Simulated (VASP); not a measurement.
# Cr (P6_3/mmc) in VASP: notebook

The runs below take Cr through single point, relaxation of cell and atoms, with PBE.

All numbers are computed with VASP 6.6.1; they aren't measurements. Logs are shortened: lines on timing, memory, paths and dates and some standing lists are left out, and cuts for length are marked.

## (1) The cell of the first run

The structure is hexagonal, space group P6_3/mmc (No. 194). Conventional cell: a = 2.497 Å, b = 2.497 Å, c = 8.812 Å, α = 90.00°, β = 90.00°, γ = 120.00°. Within 3.3 Å of Cr (site symmetry -3m) lie 12 Cr at 2.50 to 2.63 Å. Cr (site symmetry -6m2) has 12 Cr at 2.50 to 2.63 Å within 3.3 Å.

This isn't the form of Cr at room conditions, which is bcc.

## (2) Single point, PBE

File INCAR:

```
ALGO = Fast ; EDIFF = 1E-7
ENCUT = 520 ; GGA = PE
ISIF = 2 ; ISMEAR = 0
LASPH = T ; LCHARG = T
LELF = T ; LREAL = F
LVHAR = T ; LWAVE = F
NBANDS = 32 ; NELM = 60
PREC = Accurate ; SIGMA = 0.1
```

File KPOINTS:

```
k-points
0
Gamma
  21 21 6
```

File POSCAR:

```
Cr
1.0
    2.4971888357      0.0000000000      0.0000000000
   -1.2485944178      2.1626289697      0.0000000000
    0.0000000000      0.0000000000      8.8119951549
Cr
4
Direct
    0.0000000000      0.0000000000      0.0000000000
    0.0000000000      0.0000000000      0.5000000000
    0.3333333333      0.6666666667      0.7500000000
    0.6666666667      0.3333333333      0.2500000000
```

Potentials or basis: VASP PAW PBE potentials, release 64 (Cr_pv).

Command:

```
$ cat potpaw_PBE.64/Cr_pv/POTCAR > POTCAR
$ mpirun -np 1 vasp_std > vasp.out
```

OUTCAR:

```text
EDIFF = 1E-7
   ENCUT = 520
   GGA = PE
   ISIF = 2
   ISMEAR = 0
   LASPH = T
   LREAL = F
   NELM = 60
   PREC = Accurate

 ion  position               nearest neighbor table
   1  0.000  0.000  0.000-   3 2.63   4 2.63   3 2.63   4 2.63   4 2.63   3 2.63
   2  0.000  0.000  0.500-   3 2.63   4 2.63   3 2.63   4 2.63   4 2.63   3 2.63
   3  0.333  0.667  0.750-   1 2.63   2 2.63   1 2.63   2 2.63   1 2.63   2 2.63
   4  0.667  0.333  0.250-   1 2.63   2 2.63   1 2.63   2 2.63   1 2.63   2 2.63

  LATTYP: Found a hexagonal cell.
 ALAT       =     2.4971888357
 C/A-ratio  =     3.5287660384

  Lattice vectors:

 A1 = (   2.4971888357,   0.0000000000,   0.0000000000)
 A2 = (  -1.2485944178,   2.1626289697,   0.0000000000)
 A3 = (   0.0000000000,   0.0000000000,   8.8119951549)

Analysis of symmetry for initial positions (statically):
=====================================================================
 Subroutine PRICEL returns:
 Original cell was already a primitive cell.

 Routine SETGRP: Setting up the symmetry group for a
 hexagonal supercell.

 Subroutine GETGRP returns: Found 24 space group operations
 (whereof 12 operations were pure point group operations)
 out of a pool of 24 trial point group operations.

The static configuration has the point symmetry D_3d.
 The point group associated with its full space group is D_6h.

Analysis of symmetry for dynamics (positions and initial velocities):
=====================================================================
 Subroutine PRICEL returns:
 Original cell was already a primitive cell.

 Routine SETGRP: Setting up the symmetry group for a
 hexagonal supercell.

 Subroutine GETGRP returns: Found 24 space group operations
 (whereof 12 operations were pure point group operations)
 out of a pool of 24 trial point group operations.

The dynamic configuration has the point symmetry D_3d.
 The point group associated with its full space group is D_6h.

 Subroutine INISYM returns: Found 24 space group operations
 (whereof 12 operations are pure point group operations),
 and found     1 'primitive' translations

----------------------------------------------------------------------------------------

[... 93 lines left out ...]
   LASPH  =      T    aspherical Exc in radial PAW
   ENCUT  =  520.0 eV  38.22 Ry    6.18 a.u.   4.64  4.64 16.38*2*pi/ulx,y,z
   NELM   =     60;   NELMIN=  2; NELMDL= -5     # of ELM steps
   EDIFF  = 0.1E-06   stopping-criterion for ELM
   LREAL  =      F    real-space projection
   EDIFFG = 0.1E-05   stopping-criterion for IOM
   NSW    =      0    number of steps for IOM
   IBRION =     -1    ionic relax: 0-MD 1-quasi-New 2-CG
   NFREE  =      0    steps in history (QN), initial steepest desc. (CG)
   ISIF   =      2    stress and relaxation
   ISYM   =      2    0-nonsym 1-usesym 2-fastsym
   POTIM  = 0.5000    time-step for ionic-motion
   TEBEG  =    0.0;   TEEND  =   0.0 temperature during run
   PSTRESS=    0.0 pullay stress
   NELECT =      48.0000    total number of electrons
   NUPDOWN=      -1.0000    fix difference up-down
   EMIN   =  10.00;   EMAX   =-10.00  energy-range for DOS
   EFERMI =   0.00;   METHOD = LEGACY
   ISMEAR =     0;   SIGMA  =   0.10  broadening in eV -4-tet -1-fermi 0-gaus
   EFERMI_NEDOS =   21; number of points for ismear=-14 and -15
   IALGO  =     68    algorithm
   IMIX   =      4    mixing-type and parameters
     AMIX     =   0.40;   BMIX     =  1.00
     AMIX_MAG =   1.60;   BMIX_MAG =  1.00
  volume/ion in A,a.u.               =      11.90        80.29
  Fermi-wavevector in a.u.,A,eV,Ry     =   1.641797  3.102546 36.674452  2.695496
  Thomas-Fermi vector in A             =   2.732207
   LORBIT       =      0    0 simple, 1 ext, 2 COOP (PROOUT), +10 PAW based schemes
   GGA     = PE    functional components
   LHFCALC =     F    Hartree Fock is set to
   AEXX    =    0.0000 exact exchange contribution
   IVDW    =     0    specifies the selected vdW correction
   LEPSILON=     F    determine dielectric tensor
   LRPA    =     F    only Hartree local field effects (RPA)
 non-spin polarized calculation
 RMM-DIIS sequential band-by-band and
 Gauss-broadening in eV      SIGMA  =   0.10
  energy-cutoff  :      520.00
  volume of cell :       47.59
 maximum number of plane-waves:      1306
 NGX is ok and might be reduce to    20
   NGX =  9   NGY =  9   NGZ = 33

 number of electron      47.9999991 magnetization

 Free energy of the ion-electron system (eV)
  ---------------------------------------------------
  ext. energy  EPLUGINS =         0.00000000
  ---------------------------------------------------
  free energy    TOTEN  =       -36.50977985 eV

  energy without entropy =      -36.47729160  energy(sigma->0) =      -36.49353572

 E-fermi :  10.3875     XC(G=0): -13.4831

 val. band max:       10.3873358067   @ k =   0.3333   0.1905   0.3333
 cond. band min:      10.3908248503   @ k =   0.1905  -0.0000   0.0000
 fundamental gap:      0.0034890436
 Fermi energy:        10.3875057770

 k-point     1 :       0.0000    0.0000    0.0000
  band No.  band energies     occupation
      1     -32.8745      2.00000
      2     -32.5394      2.00000
      3     -32.5292      2.00000
      4     -32.1823      2.00000
      5     -32.0621      2.00000
      6     -32.0621      2.00000
[... 829 lines left out ...]
     31      11.9640      0.00000
     32      12.2450      0.00000

 [... further k-points ...]

------------------------ aborting loop because EDIFF is reached ----------------------------------------

  FORCE on cell =-STRESS in cart. coord.  units (eV):
  Direction    XX          YY          ZZ          XY          YZ          ZX
  --------------------------------------------------------------------------------------
  -------------------------------------------------------------------------------------
  Total       -0.1314882     -0.1314882     -0.1066274     -0.0000000     -0.0000000      0.0000000
  in kB       -4.4267973     -4.4267973     -3.5898136     -0.0000000     -0.0000000      0.0000000
  external PRESSURE =      -4.1478027 kB  Pullay stress =       0.0000000 kB

 VOLUME and BASIS-vectors are now :
 -----------------------------------------------------------------------------
  energy-cutoff  :      520.00
  volume of cell :       47.59
      direct lattice vectors                 reciprocal lattice vectors
     2.497188836  0.000000000  0.000000000     0.400450293  0.231200084  0.000000000
    -1.248594418  2.162628970  0.000000000     0.000000000  0.462400169  0.000000000
     0.000000000  0.000000000  8.811995155     0.000000000  0.000000000  0.113481678

 POSITION                                       TOTAL-FORCE (eV/Angst)
 -----------------------------------------------------------------------------------
      0.00000      0.00000      0.00000        -0.000000     -0.000000      0.000000
      0.00000      0.00000      4.40600        -0.000000     -0.000000      0.000000
     -0.00000      1.44175      6.60900        -0.000000      0.000000      0.000000
      1.24859      0.72088      2.20300         0.000000     -0.000000     -0.000000
 -----------------------------------------------------------------------------------
    total drift:                                0.000000     -0.000000      0.000000

  FREE ENERGIE OF THE ION-ELECTRON SYSTEM (eV)
  ---------------------------------------------------
  free  energy   TOTEN  =       -36.5097798508 eV

  energy  without entropy=      -36.4772915975  energy(sigma->0) =      -36.49353572
```

Run time: 6.3 min. Hardware: 1 thread of AMD EPYC 9R45 (Zen 5), shared host; peak memory 0.29 GiB.

Results:

| Item | Value |
| --- | --- |
| Free energy | -36.5098 eV |
| Pressure | -0.4 GPa |
| Band gap on the k mesh | zero (bands 24 and 25 overlap by 1.26 eV) |

Stress tensor (GPa, compression positive):
```
-0.44  0.00  0.00
 0.00 -0.44  0.00
 0.00  0.00 -0.36
```

Caveat: the run has no spin polarisation.

## (3) Relaxation of cell and atoms, PBE

File INCAR:

```
  PREC = Accurate
  ENCUT = 600
  EDIFF = 1E-6
  ISMEAR = 0
  SIGMA = 0.1
  LREAL = False
  LASPH = True
  NELM = 80
  ALGO = Fast
  ISIF = 3
  LWAVE = False
  LCHARG = False
  GGA = PE
  IBRION = 2
  NSW = 100
  EDIFFG = -0.01
```

File KPOINTS:

```
Automatic mesh
0
Gamma
  21 21 6
```

File POSCAR:

```
Cr
1.0
    2.4987951132      0.0000000000      0.0000000000
   -1.2493975566      2.1640200469      0.0000000000
    0.0000000000      0.0000000000      8.8014887265
Cr
4
Direct
    0.0000000000      0.0000000000      0.0000000000
    0.0000000000      0.0000000000      0.5000000000
    0.3333333333      0.6666666667      0.7500000000
    0.6666666667      0.3333333333      0.2500000000
```

Potentials or basis: VASP PAW PBE potentials, release 64 (Cr_pv).

Command:

```
$ cat potpaw_PBE.64/Cr_pv/POTCAR > POTCAR
$ mpirun -np 1 vasp_std > vasp.out
```

It took 12 min on 1 thread of AMD EPYC 9R45 (Zen 5), shared host; peak memory 0.32 GiB.

Results (log left out):

| Item | Value |
| --- | --- |
| Free energy | -36.5092 eV |
| Relaxed volume | 11.87 Å³/atom |
| Relaxed cell | a = 2.495 Å, b = 2.495 Å, c = 8.808 Å, α = 90.00°, β = 90.00°, γ = 120.00° |
| Space group after relaxing (to 0.1 Å) | P6_3/mmc (No. 194) |
| Energy gained by relaxing | 0.1 meV/atom |
| Ionic steps | 5 |
| Pressure after relaxing | 0.1 GPa |

Stress tensor (GPa, compression positive):
```
0.09 0.00 0.00
0.00 0.09 0.00
0.00 0.00 0.01
```

The path:
| step | energy change (eV) | largest force (eV/Å) | pressure (GPa) | volume (Å³) |
| --- | --- | --- | --- | --- |
| 1 | 0.0000 | 0.0000 | -0.35 | 47.59 |
| 2 | -0.0001 | 0.0000 | 0.67 | 47.41 |
| 3 | -0.0002 | 0.0000 | 0.02 | 47.47 |
| 4 | -0.0002 | 0.0000 | 0.11 | 47.47 |
| 5 | -0.0003 | 0.0000 | 0.06 | 47.49 |

Final structure:
```xyz
4
Lattice="2.4951 0.0000 0.0000 -1.2475 2.1608 0.0000 0.0000 0.0000 8.8078" Properties=species:S:1:pos:R:3 pbc="T T T"
Cr    0.0000    0.0000    0.0000
Cr    0.0000    0.0000    4.4039
Cr    0.0000    1.4405    6.6058
Cr    1.2475    0.7203    2.2019
```

Levels at points of the mesh, in eV from the Fermi level:
| k point | band 20 | band 21 | band 22 | band 23 | band 24 | band 25 | band 26 | band 27 | band 28 |
| --- | --- | --- | --- | --- | --- | --- | --- | --- | --- |
| (0.00, 0.00, 0.00) | -0.44 | -0.44 | -0.35 | -0.35 | -0.19 | -0.19 | -0.10 | -0.09 | -0.09 |
| (0.00, 0.00, 0.50) | -1.01 | -0.37 | -0.37 | -0.37 | -0.37 | -0.18 | -0.18 | -0.18 | -0.18 |

Caveat: the highest band isn't always empty, so the run may have too few bands; the run has no spin polarisation.

## (4) Single point, PBE

This run uses another cell than the first one, of 12.13 Å³/atom.

File INCAR:

```
  PREC = Accurate
  ENCUT = 700
  EDIFF = 1E-6
  ISMEAR = 0
  SIGMA = 0.1
  LREAL = False
  LASPH = True
  NELM = 120
  ALGO = Normal
  ISIF = 2
  LWAVE = False
  LCHARG = False
  GGA = PE
  NBANDS = 36
  GGA_COMPAT = False
```

File KPOINTS:

```
regular mesh
0
Gamma
  6 6 4
```

File POSCAR:

```
Cr
1.0
    2.6071718112      0.0000000000      0.0000000000
   -1.3035859056      2.2578770205      0.0000000000
    0.0000000000      0.0000000000      8.2427905845
Cr
4
Direct
    0.3333333333      0.6666666667      0.3778532147
    0.6666666667      0.3333333333      0.8778532147
    0.6666666667      0.3333333333      0.6221467853
    0.3333333333      0.6666666667      0.1221467853
```

Potentials or basis: VASP PAW PBE potentials, release 64 (Cr_sv).

Command:

```
$ cat potpaw_PBE.64/Cr_sv/POTCAR > POTCAR
$ mpirun -np 1 vasp_std > vasp.out
```

It took 36 s on 1 thread of Intel Xeon Platinum 8559C (Emerald Rapids), shared host; peak memory 0.2 GiB.

Results (log left out):

| Property | Result |
| --- | --- |
| Free energy | -35.8367 eV |
| Pressure | -0.8 GPa |
| Largest force | 0.068 eV/Å |
| Band gap on the k mesh | zero (bands 28 and 29 overlap by 0.78 eV) |

Forces on the atoms (eV/Å):
```
Cr   0.000  0.000  0.068
Cr   0.000  0.000  0.068
Cr   0.000  0.000 -0.068
Cr   0.000  0.000 -0.068
```

Levels at points of the mesh, in eV from the Fermi level:
| k point | band 24 | band 25 | band 26 | band 27 | band 28 | band 29 | band 30 | band 31 | band 32 | band 33 |
| --- | --- | --- | --- | --- | --- | --- | --- | --- | --- | --- |
| (0.00, 0.00, 0.00) | -0.71 | -0.67 | -0.67 | -0.14 | -0.14 | 0.07 | 0.07 | 0.33 | 0.33 | 0.55 |
| (0.50, 0.00, 0.00) | -1.53 | -1.38 | -1.06 | 0.22 | 0.49 | 0.70 | 0.98 | 2.24 | 2.39 | 2.47 |
| (0.00, 0.00, 0.50) | -0.56 | -0.56 | -0.56 | -0.30 | -0.30 | -0.30 | -0.30 | 0.45 | 0.45 | 0.70 |
| (0.50, 0.00, 0.50) | -1.66 | -0.61 | -0.61 | -0.18 | -0.18 | 1.23 | 1.23 | 2.04 | 2.04 | 2.33 |

Caveat: the k points lie up to 0.46 Å⁻¹ apart, too coarse for converged energies and pressures of a metal; the run has no spin polarisation.

## (5) The runs side by side

```tsv
task	potentials or basis	cell	k mesh	cutoff (eV)	gap on the mesh (eV)	pressure (GPa)
single point	VASP PAW PBE potentials, release 64 (Cr_pv)	a = 2.497, b = 2.497, c = 8.812 Å, angles 90.0, 90.0, 120.0°, 4 atoms, atomic positions A	21 × 21 × 6	520	none	-0.4
relaxation of cell and atoms	VASP PAW PBE potentials, release 64 (Cr_pv)	relaxed from a = 2.499, b = 2.499, c = 8.801 Å, angles 90.0, 90.0, 120.0°, 4 atoms, atomic positions A	21 × 21 × 6	600	-	0.1
single point	VASP PAW PBE potentials, release 64 (Cr_sv)	a = 2.607, b = 2.607, c = 8.243 Å, angles 90.0, 90.0, 120.0°, 4 atoms, atomic positions B	6 × 6 × 4	700	none	-0.8
```

Alike in all rows: level PBE; no spin polarisation; smearing gaussian 0.1 eV.

Caveats: some runs use coarse meshes; the run has no spin polarisation; the highest band isn't always empty, so the run may have too few bands (at least some runs).

Total energies depend on the potentials used, so only differences within one code and one set of settings carry meaning.

The gap in the log of VASP goes by the Fermi energy; the results here count the filled bands.

A closer look at the VASP input:

The output of one of the VASP runs behind these results (Cr, PBE, 21×21×6 mesh) holds a warning:

```
Your highest band is occupied at some k-points! Unless you are
performing a calculation for an insulator or semiconductor, without
unoccupied bands, you have included TOO FEW BANDS!! Please increase
the parameter NBANDS in file INCAR to ensure that the highest band
is unoccupied at all k-points. It is always recommended to include
a few unoccupied bands to accelerate the convergence of
molecular-dynamics runs (even for insulators or semiconductors),
since the presence of unoccupied bands improves wavefunction
prediction and helps to suppress 'band-crossings'.
```

With 28 bands the highest one wasn't always empty. A run without an empty band can't tell whether further states should be occupied, and if they should, its results are off.

So the calculation was run again with this line in the INCAR, and nothing else changed:

```
NBANDS = 40
```

The warning no longer appears.

|  | first run | second run |
| --- | --- | --- |
| energy per atom, σ → 0 (eV) | -9.1233 | -9.1232 |
| relaxed volume per atom (Å³) | 11.87 | 11.87 |
| relaxed length of the first cell vector (Å) | 2.495 | 2.496 |
| relaxed length of the third cell vector (Å) | 8.808 | 8.807 |

Here the values hardly move, which could only be known by checking.

Both runs used VASP 6.6.1, the later one in a build with local bug fixes. The second took 13 min on one core of an Intel Xeon Platinum 8375C, on a shared host.
